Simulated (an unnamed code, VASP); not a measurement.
# WS2 (Tungstenite) in two plane-wave programs, part 2 of 2

Wanted: the spread between two codes on one cell, functional and k mesh. The cell is taken from a series of runs on this material, whose earlier steps may have relaxed, scaled, displaced or heated it; both programs get it as it stands.

VASP 6.6.1 and the unnamed code.

So far: Starting point; VASP: G0W0 gap, r2SCAN.

### 3. The unnamed code: G0W0 gap, r2SCAN

Level of this step: the unnamed code beside VASP: G0W0 on Kohn-Sham DFT, plane waves, r2SCAN (unnamed code).

The unnamed code runs on its PAW soft_1 files.

The same cell, functional and mesh now go to the unnamed code, which takes its cutoff from its data sets.

The input, input.yaml:

```yaml
crystal:
  lattice:
    - [3.1532, 0.0, 0.0]
    - [-1.5766, 2.7307513032, 0.0]
    - [0.0, 0.0, 12.323]
  atoms:
    - { symbol: W, position: [0.3333333333, 0.6666666667, 0.25] }
    - { symbol: W, position: [0.6666666667, 0.3333333333, 0.75] }
    - { symbol: S, position: [0.3333333333, 0.6666666667, 0.6225] }
    - { symbol: S, position: [0.6666666667, 0.3333333333, 0.1225] }
    - { symbol: S, position: [0.3333333333, 0.6666666667, 0.8775] }
    - { symbol: S, position: [0.6666666667, 0.3333333333, 0.3775] }
kpoints:
  mp_grid: { grid: [6, 6, 2] }
hamiltonian:
  xc: r2scan
  pseudopotentials: { kind: paw, paw: { folder: soft_1 } }
scf:
  occupations: { method: fixed }
gw:
  n_empty_bands: 240
  ecut_chi: 100
  qp_bands: [v2, c2]
  qp_kpoints: band_edges
  screening: { model: contour_deformation }
```

On the command line:

```
$ dft run input.yaml --threads 3 --pin off --max-ram 92160MiB --backend cuda --events-out ev --progress --plain --runs-dir out --devices 1 --max-vram 13GiB
```

Numbers of over 12 decimals in the logs are rounded to 6 here.

Output:

```text
GPUs: using 1 of 1 available (devices: 1).
Engine: dft, x86_64-unknown-linux-gnu
Pseudopotentials: kind: paw
Pseudopotential: W, paw, valence charge 14, recommended cutoff 500 eV (meta_gga), soft_1/W.paw
Pseudopotential: S, paw, valence charge 6, recommended cutoff 500 eV (meta_gga), soft_1/S.paw
Functional definition: r2SCAN
  parameter k0 = 0.174
  parameter k1 = 0.065
  parameter a1 = 4.9479
  exchange = r2scan_x(k0 = k0, k1 = k1, a1 = a1)
  correlation = r2scan_c
device memory: the entry about to start is reckoned to put 1.6 GiB on a device that reports 49.2 GiB free (of which the cap on the GPU budget leaves the run 13.0 GiB)
GPU FFT provider: cuFFT
GPU libraries: cuBLAS 13.8.2, cuFFT 12.4.0, cuSOLVER 12.3.4
Crystal: 6 atoms, lattice volume = 106.108 Å³
Basis set: ecut = 500 eV, 2685 PW (Γ), exchange–correlation on 96×96×360 points (64 copies of the dense FFT grid, shifted against one another)
Bands: 32, of which v1, the nominal top of the filled ones, is band 26 counted from 1 (25 counted from 0)
Symmetry: 24 space group operations
Space group: P63/mmc (ITA 194), of the structure as read, at distance tolerance 4.7e-5 Å
k-points: 14 of 72
Non-local potential: W, projectors of the file, l = 0: 3, l = 1: 2, l = 2: 2, l = 3: 1
Non-local potential: S, projectors of the file, l = 0: 2, l = 1: 2, l = 2: 1
PAW form: soft (Blöchl's): semilocal exchange-correlation on the pseudo side does not see the compensation charge
PAW frozen core: W, regenerated for the run's functional (the file was generated under x = pbe(κ = 0.804, μ = 0.219515), c = pbe(β = 0.066725))
PAW frozen core: S, regenerated for the run's functional (the file was generated under x = pbe(κ = 0.804, μ = 0.219515), c = pbe(β = 0.066725))
PAW one-centre angular grid: W, 590 points (default); XC on 160 Gauss nodes
PAW one-centre angular grid: S, 302 points (default); XC on 160 Gauss nodes
Initial density: superposition of atomic densities (chi_scale 0.1, normalization cell, long waves kept (reshape's long-wave potential 0.03 eV rms))
Initial wavefunctions: pseudopotential atomic-orbital guess
GPU buffer pool allocated for 51840 grid points (all kernels)
GPU transforms: local potential and band sums: pruned to the plane-wave sphere, on 24×24×90
Functional: x = r2scan, c = r2scan; τ floored in thin density (d = 2e-4 eV/Å³)
SCF iter   1: F=—  HF=-24425.387937 eV  |F-HF|=—  |Δ(HF+E_count)|=         —  Δρ=4.04e-2  dr2=2.63e0  dr2_τ=1.52e-1  ethr=3.10e-3  ⟨swp⟩=5.2  Hψ=2035  notcnv=0  defer=28
preconditioner: auto → Resta (q_TF=auto, 2.423 Å⁻¹)  ε∞=6.8  [insulator: Δε(μ)=1.012 eV  Ē_g=8.996 eV  n_scr=26 (ndim 8)  ℏωp=21.6 eV  f_vac=0.001  ε∞_Penn≈6.8]
SCF iter   2: F=—  HF=-24425.242013 eV  |F-HF|=—  |Δ(HF+E_count)|=   1.46e-1  Δρ=2.49e-2  dr2=8.44e-1  dr2_τ=1.14e-2  ethr=3.10e-3  ⟨swp⟩=2.6  Hψ=745  notcnv=0  defer=40
SCF iter   3: F=—  HF=-24425.157119 eV  |F-HF|=—  |Δ(HF+E_count)|=   8.49e-2  Δρ=6.15e-3  dr2=8.10e-2  dr2_τ=1.25e-2  ethr=1.62e-3  ⟨swp⟩=2.4  Hψ=766  notcnv=0  defer=41
SCF iter   4: F=—  HF=-24425.148480 eV  |F-HF|=—  |Δ(HF+E_count)|=   8.64e-3  Δρ=2.66e-3  dr2=7.79e-3  dr2_τ=4.33e-4  ethr=1.56e-4  ⟨swp⟩=2.9  Hψ=704  notcnv=0  defer=52
SCF iter   5: F=—  HF=-24425.149546 eV  |F-HF|=—  |Δ(HF+E_count)|=   1.07e-3  Δρ=5.84e-4  dr2=7.63e-4  dr2_τ=2.83e-5  ethr=1.50e-5  ⟨swp⟩=2.0  Hψ=681  notcnv=0  defer=54
SCF iter   6: F=—  HF=-24425.149500 eV  |F-HF|=—  |Δ(HF+E_count)|=   4.65e-5  Δρ=1.77e-4  dr2=2.98e-5  dr2_τ=1.49e-6  ethr=1.47e-6  ⟨swp⟩=2.0  Hψ=691  notcnv=0  defer=54
SCF iter   7: F=—  HF=-24425.149521 eV  |F-HF|=—  |Δ(HF+E_count)|=   2.12e-5  Δρ=2.92e-5  dr2=1.01e-6  dr2_τ=6.41e-8  ethr=5.74e-8  ⟨swp⟩=2.0  Hψ=662  notcnv=0  defer=37
SCF iter   8: F=-24425.149522 eV  HF=-24425.149522 eV  |F-HF|=2.39e-8  |Δ(HF+E_count)|=   5.48e-7  Δρ=6.41e-6  dr2=3.33e-8  dr2_τ=3.48e-9  ethr=1.92e-10  ⟨swp⟩=7.9  Hψ=1971  notcnv=0
SCF 1 converged in 8 iterations: F = -24425.149522 eV  dr2 = 3.33e-8
  greatest PAW one-centre occupation: 1.000 electrons in one spin orbital (limit 2), on the W atom at site 1 (counted from 0), in its partial waves of l = 0
device memory: the entry about to start is reckoned to put 1.7 GiB (of the 1.8 GiB reckoned in all, the device holds 0.1 GiB already) on a device that reports 51.5 GiB free (of which the cap on the GPU budget leaves the run 12.9 GiB)
NSCF: frozen V_eff on 14 k-points, pencils in batches of 32, up to order 128
the band table was solved once the SCF had ended and its energy, with any forces and stress, was formed, with the checks that follow a solve (1867 applications of the Hamiltonian). They found nothing against the state; the energy, forces and stress were not computed again (output.eigenvalues in the input reference)
device memory: the entry about to start is reckoned to put 2.7 GiB on a device that reports 51.1 GiB free (of which the cap on the GPU budget leaves the run 13.0 GiB)
NSCF: frozen V_eff on 14 k-points
G₀W₀ screening: q 1/14
[... further progress lines ...]
SCF converged after 8 iterations
Free energy (F): -24425.149522 eV
Harris-Foulkes:  -24425.149522 eV  (|F-HF|=2.39e-8)
Internal energy: -24425.149522 eV  (E = F + TS)
E sigma→0 (E₀):  -24425.149522 eV
Fermi energy:    11.597809 eV
--- Per-component energies (eV) ---
  E_band       = -413.781369
  E_kinetic    = 1271.526947
  E_local      = -3398.856862  (includes V_loc(G=0)·N_el)
  E_nonlocal   = 87.699089
  E_hartree    = 1413.316231
  E_xc         = -838.963802
  E_vxc        = -864.798258  (∫ρ·V_xc dr)
  E_paw        = -19683.490946  (= ΣΔE_a)
  E_vpaw       = -379.365697  (= ΣTr[D̂ρ^β])
  E_aug_tail   = 0.000137  (compensation charges beyond the density's cutoff)
  E_vtau       = 43.377422  (kinetic-family band-sum trace: ∫τ·v_τ [+ j·A + Jᵃ·Aᵃ] dr)
  E_ewald      = -3274.764942
  E_core_change = -1.615374  (= ΣΔE_core)
  E_smearing   = -0.000000  (= −TS)
  E_closure    = -0.000000  (closes the sum)
  Σ components = -24425.149522   (vs F -24425.149522, Δ=0.00e0)
--- Band table (eV; the first three rows and the last of 14) ---
  k-point 0: bands = [... 22 lower, 9.2624, 9.9529, 10.3341, 11.5978, 14.0619, 14.0619, 14.0734, 14.0734, ... 2 higher]
  k-point 1: bands = [... 22 lower, 9.2342, 9.2342, 11.2562, 11.2562, 14.0516, 14.0516, 14.0516, 14.0516, ... 2 higher]
  k-point 2: bands = [... 22 lower, 9.1307, 10.0161, 10.2843, 10.7269, 13.3012, 13.7171, 13.9617, 13.9629, ... 2 higher]
  k-point 13: bands = [... 22 lower, 8.3036, 8.3036, 10.8974, 10.8974, 12.9802, 12.9802, 14.3367, 14.3367, ... 2 higher]
--- G₀W₀: contour deformation, 7 samples at zero and on the imaginary axis and 1 off it, 72 q-points, 240 empty bands' worth ---
  eigenvalues of the whole cell's RPA ε∞ on this k-mesh (on a slab, of 1 + 4πα/V) = 5.5244, 13.0406, 13.0406; static W/v taken at q = 0 is 0.080111
  bands read: the sum over 266 bands ends inside a degenerate multiplet in 3 slots, whose members it reads at an even weight; the widest, k=1: bands 265 to 268 (counted from 1) at 2/4 each
  gw.qp_kpoints: band_edges: 10 of 14 stored k-points solved, in 1 pass; an edge of the gap read off the rows below is read off those points alone
    valence top: of the k-points left out ik 6 came nearest to being solved in a further pass, in band 26 (counted from 1, as in the quasiparticle table): it holds the edge there only if its correction is more favourable than any solved in that band by at least 1.606 eV; those differ by 0.050 eV
    conduction bottom: of the k-points left out ik 4 came nearest to being solved in a further pass, in band 27 (counted from 1, as in the quasiparticle table): it holds the edge there only if its correction is more favourable than any solved in that band by at least 0.698 eV; those differ by 0.139 eV
    ik  band        ε_KS         Σx   Σc(E_QP)       V_xc       Z   E_QP_lin       E_QP  E_QP is
     0    25     10.3341   -18.4467     1.1210   -17.3098  0.7602    10.3182    10.3182  root
     0    26     11.5978   -19.6365     0.6395   -19.0513  0.7659    11.6522    11.6522  root
     0    27     14.0619   -13.8189    -4.1647   -18.4926  0.7666    14.5751    14.5709  root
     0    28     14.0619   -13.8189    -4.1647   -18.4926  0.7666    14.5751    14.5709  root
     1    25     11.2562   -19.3214     0.8895   -18.4541  0.7662    11.2783    11.2783  root
     1    26     11.2562   -19.3214     0.8895   -18.4541  0.7662    11.2783    11.2783  root
     1    27     14.0516   -13.7864    -4.1306   -18.4165  0.7656    14.5552    14.5511  root
     1    28     14.0516   -13.7864    -4.1306   -18.4165  0.7656    14.5552    14.5511  root
     2    25     10.2843   -19.0066     1.2043   -17.8131  0.7596    10.2950    10.2950  root
     2    26     10.7269   -19.2928     1.0250   -18.2931  0.7635    10.7522    10.7522  root
     2    27     13.3012   -13.4166    -3.8195   -17.6224  0.7684    13.6896    13.6875  root
     2    28     13.7171   -14.1484    -3.8782   -18.4793  0.7600    14.1733    14.1698  root
     3    25     10.6501   -19.3241     1.1383   -18.2010  0.7631    10.6654    10.6654  root
     3    26     10.6501   -19.3241     1.1383   -18.2010  0.7631    10.6654    10.6654  root
     3    27     13.5907   -13.7548    -3.9332   -18.1043  0.7648    14.0098    14.0070  root
     3    28     13.5907   -13.7548    -3.9332   -18.1043  0.7648    14.0098    14.0070  root
     8    25      9.9856   -19.6265     1.3904   -18.2620  0.7572    10.0115    10.0115  root
     8    26     10.0132   -19.6721     1.3619   -18.3450  0.7566    10.0480    10.0480  root
     8    27     12.6843   -13.1155    -3.6300   -17.1159  0.7761    13.0563    13.0547  root
     8    28     13.5490   -14.2972    -4.0502   -18.8079  0.7625    14.0130    14.0094  root
     9    25     10.0052   -19.6564     1.3745   -18.3120  0.7570    10.0352    10.0353  root
     9    26     10.0052   -19.6564     1.3745   -18.3120  0.7570    10.0352    10.0353  root
     9    27     13.0917   -13.6398    -3.8073   -17.8601  0.7716    13.5071    13.5047  root
     9    28     13.0917   -13.6398    -3.8073   -17.8601  0.7716    13.5071    13.5047  root
[...]
12    25     10.8049   -18.7813     0.7116   -18.0953  0.7683    10.8305    10.8305  root
    12    26     11.0125   -19.2641     0.6337   -18.6895  0.7682    11.0715    11.0715  root
    12    27     12.9802   -15.9522    -3.7319   -20.1702  0.7662    13.4693    13.4662  root
    12    28     12.9802   -15.9522    -3.7319   -20.1702  0.7662    13.4693    13.4662  root
    13    25     10.8974   -18.9647     0.6686   -18.3366  0.7684    10.9380    10.9380  root
    13    26     10.8974   -18.9647     0.6686   -18.3366  0.7684    10.9380    10.9380  root
    13    27     12.9802   -15.9552    -3.7318   -20.1731  0.7662    13.4695    13.4664  root
    13    28     12.9802   -15.9552    -3.7318   -20.1731  0.7662    13.4695    13.4664  root
```

The job ended after 20 s (1 × NVIDIA H100 80GB HBM3 (shared by up to 6 runs) with 3 threads of AMD EPYC 7R13 (Zen 3), shared host; peak memory 1.5 GiB).

### 4. Differences

Known differences besides the potentials themselves: VASP keeps PBE cores, the unnamed code makes them for the functional; fixed occupations in the unnamed code, narrow Gaussian smearing in VASP; the cutoff is 500 eV in the unnamed code and 340 eV in VASP; the unnamed code integrates over frequency by contour deformation, VASP on a grid of NOMEGA points; the unnamed code's G0W0 levels solve the quasiparticle equation, VASP's are linearised. Total energies have different zeros and are not compared.

The two programs side by side:

| quantity | unnamed code | VASP | difference |
| --- | --- | --- | --- |
| G0W0 gap on the mesh (eV) | 1.40 | 1.50 | -0.09 |
| Kohn-Sham gap under it (eV) | 1.09 | 1.09 | 0.00 |

VASP's log warns that its frequency grid doesn't suit quasiparticle energies on this mesh.

### 5. Summary of results

```yaml
difference_in_g0w0_gap_on_the_mesh_g0w0_gap_r2scan: -0.093 eV
```

In words: The difference in G0W0 gap on the mesh is -0.093 eV (G0W0 gap, r2SCAN). How closely two codes agree says nothing of how well the functional describes the real material.

### Correction: the frequency grid was too coarse

The run discussed here is shown in an earlier part, not in this one.

One thing was left open. The log of VASP's G0W0 run says:

```text
 -----------------------------------------------------------------------------
|                                                                             |
|           W    W    AA    RRRRR   N    N  II  N    N   GGGG   !!!           |
|           W    W   A  A   R    R  NN   N  II  NN   N  G    G  !!!           |
|           W    W  A    A  R    R  N N  N  II  N N  N  G       !!!           |
|           W WW W  AAAAAA  RRRRR   N  N N  II  N  N N  G  GGG   !            |
|           WW  WW  A    A  R   R   N   NN  II  N   NN  G    G                |
|           W    W  A    A  R    R  N    N  II  N    N   GGGG   !!!           |
|                                                                             |
|     Automatic setting of frequency mesh for GW failed. Frequency mesh       |
|     properly not suitable for determining QP energies. Consider             |
|     increasing number of kpoints.                                           |
|                                                                             |
 -----------------------------------------------------------------------------
```

NOMEGA = 64 has to cover frequencies up to 232 eV, and near 10 eV its points are 0.74 eV apart. Its first step, 0.84 eV, is too large beside a starting gap of 1.09 eV. The warning suggests more k points, but the grid itself can be refined on the same mesh. Unless CSHIFT is set, fewer frequencies also mean a wider broadening of the response, and a wide broadening shifts the quasiparticle levels.

The rerun takes more frequencies, sets the end of the grid's dense part (OMEGAMAX), and fixes CSHIFT so that grid and broadening can be tested one at a time. After a fresh ground state and empty bands, the GW step runs with these changes:

```diff
-NOMEGA = 64
+NOMEGA = 384
+MAXMEM = 1400
+OMEGAMAX = 30
+CSHIFT = 0.2
```

MAXMEM only caps each rank's memory. Started by `mpirun -np 16 vasp_std`, it gives these band edges in OUTCAR:

```text
 k-point   1 :       0.0000    0.0000    0.0000
  band No.  KS-energies  QP-energies   sigma(KS)   V_xc(KS)     V^pw_x(r,r')   Z            occupation Imag(sigma)
    ...
     26       7.7533       7.8392     -15.3202     -15.4320     -16.0251       0.7690       2.0000       0.0128
    ...
 k-point   5 :       0.1667    0.1667    0.0000
  band No.  KS-energies  QP-energies   sigma(KS)   V_xc(KS)     V^pw_x(r,r')   Z            occupation Imag(sigma)
    ...
     27       8.8392       9.2358     -13.5029     -14.0131     -10.0109       0.7774       0.0000      -0.0354
```

The series that tests it:

| run | NOMEGA | OMEGAMAX (eV) | CSHIFT (eV) | spacing near 10 eV (eV) | grid warning | gap (eV) |
| --- | --- | --- | --- | --- | --- | --- |
| first run | 64 | default | default | 0.74 | yes | 1.495 |
| the same again | 64 | default | default | 0.74 | yes | 1.495 |
| test | 192 | 30 | 0.4 | 0.30 | no | 1.409 |
| test | 192 | 30 | 0.2 | 0.30 | no | 1.399 |
| rerun | 384 | 30 | 0.2 | 0.15 | no | 1.397 |

Doubling the grid from 192 to 384 points moves the gap by 2 meV, and the warning is gone. Halving the broadening from 0.4 to 0.2 eV moves it by 10 meV. That leaves about 0.02 eV of doubt from the frequency integration. The first run was on 8 MPI ranks of Intel Xeon Platinum 8259CL at 2.50GHz (Skylake/Cascade Lake), shared host. The new runs used another build of VASP 6.6.1, on 16 MPI ranks of AMD EPYC (Zen 4) in a virtual machine, shared host.

The quasiparticle gap on this mesh is 1.40 eV, not 1.50 eV: the first grid put it 0.10 eV (7 %) too high. The GW correction to the starting gap is +0.31 eV in place of +0.41 eV. Anything else that rests on VASP's first quasiparticle levels still carries the first grid's error. The reruns keep the bands, response cutoff and k mesh of the first, so they say nothing about convergence in those.

Beside the unnamed code, whose run is unchanged:

| quantity (eV) | unnamed code | VASP, first | VASP, rerun | difference, first | difference, rerun |
| --- | --- | --- | --- | --- | --- |
| G0W0 gap | 1.40 | 1.50 | 1.40 | -0.09 | +0.01 |

The two programs' G0W0 gaps were 0.09 eV apart, and now are 0.01 eV apart. Most of the first difference came from VASP's frequency grid.

[Lines on the potential files, build, host, timing and source positions are cut from VASP's logs without a mark.]

[Logs are printed without paths, hosts, clocks, repeated set-up lines and the standing remarks that a program may print on its own settings, such as how far it seeks lower states.]

[Hosts, paths, dates, database ids (printed as entryN), source tags and the programs' standing remarks are cut or masked in the printed files.]
